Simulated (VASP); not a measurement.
# BaO (P6_3/mmc) in VASP: dielectric tensor with r2SCAN

Aim: the dielectric tensor of BaO with r2SCAN.

Program: VASP 6.6.1. These are calculated values, not measurements. Logs are shortened: lines on timing, memory, paths and dates and some standing lists are left out, and cuts for length are marked.

## (1) The structure

It takes space group P6_3/mmc (No. 194, hexagonal). Conventional cell: a = 3.783 Å, b = 3.783 Å, c = 6.583 Å, α = 90.00°, β = 90.00°, γ = 120.00°. Around Ba (site symmetry -6m2) lie 6 O at 2.73 Å. Around O (site symmetry -3m) lie 6 Ba at 2.73 Å.

The cell comes from a database or a generator and needn't be the stable form of this composition.

## (2) Dielectric tensor, r2SCAN

Input file INCAR:

```
SYSTEM = BaO
  ALGO = Normal
  EDIFF = 1E-8
  ENCUT = 520
  ISIF = 2
  ISMEAR = 0
  LASPH = .TRUE.
  LCALCEPS = .TRUE.
  LCHARG = .FALSE.
  LMIXTAU = .TRUE.
  LREAL = .FALSE.
  LWAVE = .FALSE.
  METAGGA = R2SCAN
  NELM = 100
  PREC = Accurate
  SIGMA = 0.02
```

Input file KPOINTS:

```
k-points
0
G
  9 9 4
  0 0 0
```

Input file POSCAR:

```
BaO
1.0
    3.7825600000      0.0000000000      0.0000000000
   -1.8912800000      3.2757900000      0.0000000000
    0.0000000000      0.0000000000      6.5830600000
Ba O
2 2
Direct
    0.3333300000      0.6666700000      0.2500000000
    0.6666700000      0.3333300000      0.7500000000
    0.0000000000      0.0000000000      0.5000000000
    0.0000000000      0.0000000000      0.0000000000
```

Potentials or basis: VASP PAW PBE potentials, release 64 (Ba_sv, O).

Run with:

```sh
$ cat potpaw_PBE.64/Ba_sv/POTCAR potpaw_PBE.64/O/POTCAR > POTCAR
$ mpirun -np 1 vasp_std > vasp.out
```

OUTCAR:

```text
SYSTEM = BaO
   EDIFF = 1E-8
   ENCUT = 520
   ISIF = 2
   ISMEAR = 0
   LASPH = .TRUE.
   LREAL = .FALSE.
   METAGGA = R2SCAN
   NELM = 100
   PREC = Accurate

 ion  position               nearest neighbor table
   1  0.333  0.667  0.250-   3 2.73   4 2.73   3 2.73   4 2.73   3 2.73   4 2.73   2 3.95   2 3.95
                             2 3.95   2 3.95   2 3.95   2 3.95
   2  0.667  0.333  0.750-   3 2.73   4 2.73   3 2.73   4 2.73   3 2.73   4 2.73   1 3.95   1 3.95
                             1 3.95   1 3.95   1 3.95   1 3.95
   3  0.000  0.000  0.500-   1 2.73   2 2.73   1 2.73   2 2.73   2 2.73   1 2.73
   4  0.000  0.000  0.000-   1 2.73   2 2.73   1 2.73   2 2.73   2 2.73   1 2.73

  LATTYP: Found a hexagonal cell.
 ALAT       =     3.7825600000
 C/A-ratio  =     1.7403716002

  Lattice vectors:

 A1 = (   3.7825600000,   0.0000000000,   0.0000000000)
 A2 = (  -1.8912800000,   3.2757900000,   0.0000000000)
 A3 = (   0.0000000000,   0.0000000000,   6.5830600000)

Analysis of symmetry for initial positions (statically):
=====================================================================
 Subroutine PRICEL returns:
 Original cell was already a primitive cell.

 Routine SETGRP: Setting up the symmetry group for a
 hexagonal supercell.

 Subroutine GETGRP returns: Found  8 space group operations
 (whereof  4 operations were pure point group operations)
 out of a pool of 24 trial point group operations.

The static configuration has the point symmetry C_2h.
 The point group associated with its full space group is D_2h.

Analysis of symmetry for dynamics (positions and initial velocities):
=====================================================================
 Subroutine PRICEL returns:
 Original cell was already a primitive cell.

 Routine SETGRP: Setting up the symmetry group for a
 hexagonal supercell.

 Subroutine GETGRP returns: Found  8 space group operations
 (whereof  4 operations were pure point group operations)
 out of a pool of 24 trial point group operations.

The dynamic configuration has the point symmetry C_2h.
 The point group associated with its full space group is D_2h.

 Subroutine INISYM returns: Found  8 space group operations
 (whereof  4 operations are pure point group operations),
 and found     1 'primitive' translations

----------------------------------------------------------------------------------------

[... 149 lines left out ...]

 val. band max:        1.9622838094   @ k =   0.0000   0.0000   0.0000
 cond. band min:   10000.0000000000   @ k =   0.0000   0.0000   0.0000
 fundamental gap:   9998.0377161906
 Fermi energy:         2.1290428742

 k-point     1 :       0.0000    0.0000    0.0000
  band No.  band energies     occupation
      1     -24.8084      2.00000
      2     -24.5445      2.00000
      3     -14.9165      2.00000
      4     -14.1492      2.00000
      5      -8.8520      2.00000
      6      -8.8327      2.00000
[... 541 lines left out ...]
     19   10000.0000      0.00000
     20   10000.0000      0.00000

 [... further k-points ...]

------------------------ aborting loop because EDIFF is reached ----------------------------------------

            Ionic dipole moment: p[ion]=(     0.00000     0.00000   -19.74918 ) |e| Angst

 Total electronic dipole moment: p[elc]=(     0.00000    -0.00000     0.01531 ) |e| Angst

 MACROSCOPIC STATIC DIELECTRIC TENSOR (including local field effects)
 ------------------------------------------------------
           4.170824    -0.000076     0.000000
          -0.000076     4.170729    -0.000000
           0.000000     0.000000     4.395319
 ------------------------------------------------------

 PIEZOELECTRIC TENSOR (including local field effects) (e Angst)
          XX          YY          ZZ          XY          YZ          ZX
  --------------------------------------------------------------------------------
  x     0.00000     0.00000     0.00000     0.00000     0.00000     0.00000
  y     0.00000     0.00000     0.00000     0.00000     0.00000     0.00000
  z     0.00000     0.00000     0.00000     0.00000     0.00000     0.00000

 PIEZOELECTRIC TENSOR (including local field effects) (C/m^2)
          XX          YY          ZZ          XY          YZ          ZX
  --------------------------------------------------------------------------------
  x     0.00000     0.00000     0.00000     0.00000     0.00000     0.00000
  y     0.00000     0.00000     0.00000     0.00000     0.00000     0.00000
  z     0.00000     0.00000     0.00000     0.00000     0.00000     0.00000

 BORN EFFECTIVE CHARGES (including local field effects) (in |e|, cummulative output)
 ---------------------------------------------------------------------------------
 ion    1
    1     2.41525    -0.00004     0.00000
    2    -0.00004     2.41520     0.00000
    3     0.00000     0.00000     2.88093
 ion    2
    1     2.41525    -0.00004     0.00000
    2    -0.00004     2.41520     0.00000
    3     0.00000     0.00000     2.88093
 ion    3
    1    -2.41525     0.00004    -0.00004
    2     0.00004    -2.41520     0.00002
    3     0.00002    -0.00001    -2.88093
 ion    4
    1    -2.41525     0.00004     0.00004
    2     0.00004    -2.41520    -0.00002
    3    -0.00002     0.00001    -2.88093

  FORCE on cell =-STRESS in cart. coord.  units (eV):
  Direction    XX          YY          ZZ          XY          YZ          ZX
  --------------------------------------------------------------------------------------
  -------------------------------------------------------------------------------------
  Total        1.1650408      1.1649964      1.4027028     -0.0000366     -0.0000000     -0.0000000
  in kB       22.8834771     22.8826050     27.5515823     -0.0007183     -0.0000000     -0.0000000
  external PRESSURE =      24.4392215 kB  Pullay stress =       0.0000000 kB

 VOLUME and BASIS-vectors are now :
 -----------------------------------------------------------------------------
  energy-cutoff  :      520.00
  volume of cell :       81.57
      direct lattice vectors                 reciprocal lattice vectors
     3.782560000  0.000000000  0.000000000     0.264371219  0.152634937  0.000000000
    -1.891280000  3.275790000  0.000000000     0.000000000  0.305269874  0.000000000
     0.000000000  0.000000000  6.583060000     0.000000000  0.000000000  0.151905041

 POSITION                                       TOTAL-FORCE (eV/Angst)
 -----------------------------------------------------------------------------------
     -0.00002      2.18387      1.64576         0.000071     -0.000041      0.000000
      1.89130      1.09192      4.93729        -0.000071      0.000041     -0.000000
      0.00000      0.00000      3.29153         0.000000     -0.000000     -0.000000
      0.00000      0.00000      0.00000        -0.000000     -0.000000     -0.000000
 -----------------------------------------------------------------------------------
    total drift:                                0.000000      0.000000      0.000000

  FREE ENERGIE OF THE ION-ELECTRON SYSTEM (eV)
  ---------------------------------------------------
  free  energy   TOTEN  =       -75.5596088409 eV

  energy  without entropy=      -75.5596088409  energy(sigma->0) =      -75.55960884
```

OSZICAR:

```text
N       E                     dE             d eps       ncg     rms          rms(c)
DAV:   1     0.158419400064E+03    0.15842E+03   -0.15991E+04  3000   0.151E+03
DAV:   2    -0.793653561033E+02   -0.23778E+03   -0.22735E+03  4868   0.294E+02
DAV:   3    -0.903739724291E+02   -0.11009E+02   -0.10928E+02  3636   0.682E+01
[... 13 lines left out ...]
DMP:  12    -0.755596087714E+02   -0.51159E-07   -0.44154E-07  1500   0.693E-07   0.791E-07
DMP:  13    -0.755596088047E+02   -0.33265E-07   -0.26448E-07  1500   0.373E-07   0.554E-07
DMP:  14    -0.755596088245E+02   -0.19786E-07   -0.14619E-07  1500   0.191E-07   0.336E-07
DMP:  15    -0.755596088355E+02   -0.11031E-07   -0.73468E-08  1500   0.910E-08   0.178E-07
DMP:  16    -0.755596088409E+02   -0.53674E-08   -0.37215E-08  1500   0.486E-08   0.855E-08
   1 F= -.75559609E+02 E0= -.75559609E+02  d E =-.223420E-34
```

stdout:

```text
POSCAR found type information on POSCAR BaO
 POSCAR found :  2 types and       4 ions
 scaLAPACK will be used
 -----------------------------------------------------------------------------
|                                                                             |
|                                                                             |
[... 111 lines left out ...]
 p_tot=( -0.135E-06  0.144E-01 -0.197E+02 )
dp_tot=( -0.841E-06  0.144E-01  0.365E-09 )  diag[e(oo)]=(    ---    4.19098    ---   )
 p_tot=( -0.133E-06  0.144E-01 -0.197E+02 )
dp_tot=( -0.839E-06  0.144E-01  0.358E-09 )  diag[e(oo)]=(    ---    4.18648    ---   )
 p_tot=( -0.135E-06  0.143E-01 -0.197E+02 )
dp_tot=( -0.841E-06  0.143E-01  0.352E-09 )  diag[ [...]
```

Wall time 82 min (1 thread of Intel Xeon Platinum 8488C (Sapphire Rapids), shared host); peak memory 0.86 GiB.

Results:

```yaml
Band_gap_on_the_k_mesh: 2.80 eV, indirect (least direct gap 2.87 eV)
Electronic_dielectric_tensor_diagonal: 4.17, 4.17, 4.40
Born_charges_mean_of_the_diagonal: Ba +2.57; O -2.57 e
```

Levels at points of the mesh, in eV from the valence-band top:
```csv
k point,band 13,band 14,band 15,band 16,band 17,band 18,band 19,band 20
"(0.00, 0.00, 0.00)",-1.06,-0.94,-0.94,0.00,3.87,4.33,4.59,5.66
"(0.00, 0.00, 0.50)",-1.04,-1.04,-1.04,-1.04,4.53,4.53,6.28,6.28
```

Electronic dielectric tensor:
```
4.17 0.00 0.00
0.00 4.17 0.00
0.00 0.00 4.40
```

Born effective charge tensors (e):
atom 1, Ba
```
2.42 0.00 0.00
0.00 2.42 0.00
0.00 0.00 2.88
```
atom 2, Ba
```
2.42 0.00 0.00
0.00 2.42 0.00
0.00 0.00 2.88
```
atom 3, O
```
-2.42  0.00  0.00
 0.00 -2.42  0.00
 0.00  0.00 -2.88
```
atom 4, O
```
-2.42  0.00  0.00
 0.00 -2.42  0.00
 0.00  0.00 -2.88
```

Dipole moments of the cell (e·Å, modulo the quantum; the electronic one includes what the last applied field induces): ionic 0.000, 0.000, -19.749; electronic 0.000, 0.000, 0.015

Caveat: the PAW data sets were made with another functional, which shifts forces and pressure a little; spin-orbit coupling is left out, which moves the levels of the heavy elements; an odd mesh through Γ misses points on the zone boundary, where band edges often lie.

Where the log of VASP gives a gap of about 10000 eV, its empty bands hold a placeholder energy. The results here don't use that gap.

Checking the settings:

There is a warning in the output of the VASP run above:

```
One or more components of EFIELD_PEAD are too large for comfort. In
all probability, you are too near to the onset of Zener tunneling.
Possible SOLUTIONS:
) Choose a smaller electric field.
) Use a less dense grid of k-points.
```

The finite field is too strong for this gap and k mesh. Near the onset of Zener tunnelling the polarised state is no longer stable, and the response needn't be linear. A weaker field also needs a tight EDIFF, as the signal shrinks with it.

The run was repeated with this line in the INCAR, all else as before:

```
EFIELD_PEAD = 0.002 0.002 0.002
```

The warning no longer appears.

|  | first run | second run |
| --- | --- | --- |
| electronic dielectric constant, mean of the diagonal | 4.25 | 4.22 |
| largest Born charge in size, mean of the diagonal (e) | 2.57 | 2.60 |

With the change the largest Born charge rises by 0.03 e. The weaker field's signal is nearer the noise of the electronic convergence, so the difference is a guide to the uncertainty rather than a correction.

Both runs used VASP 6.6.1, the later one in a build with local bug fixes that don't change this comparison. The second took 62 min on one core of an Intel Xeon Platinum 8375C, on a shared host.
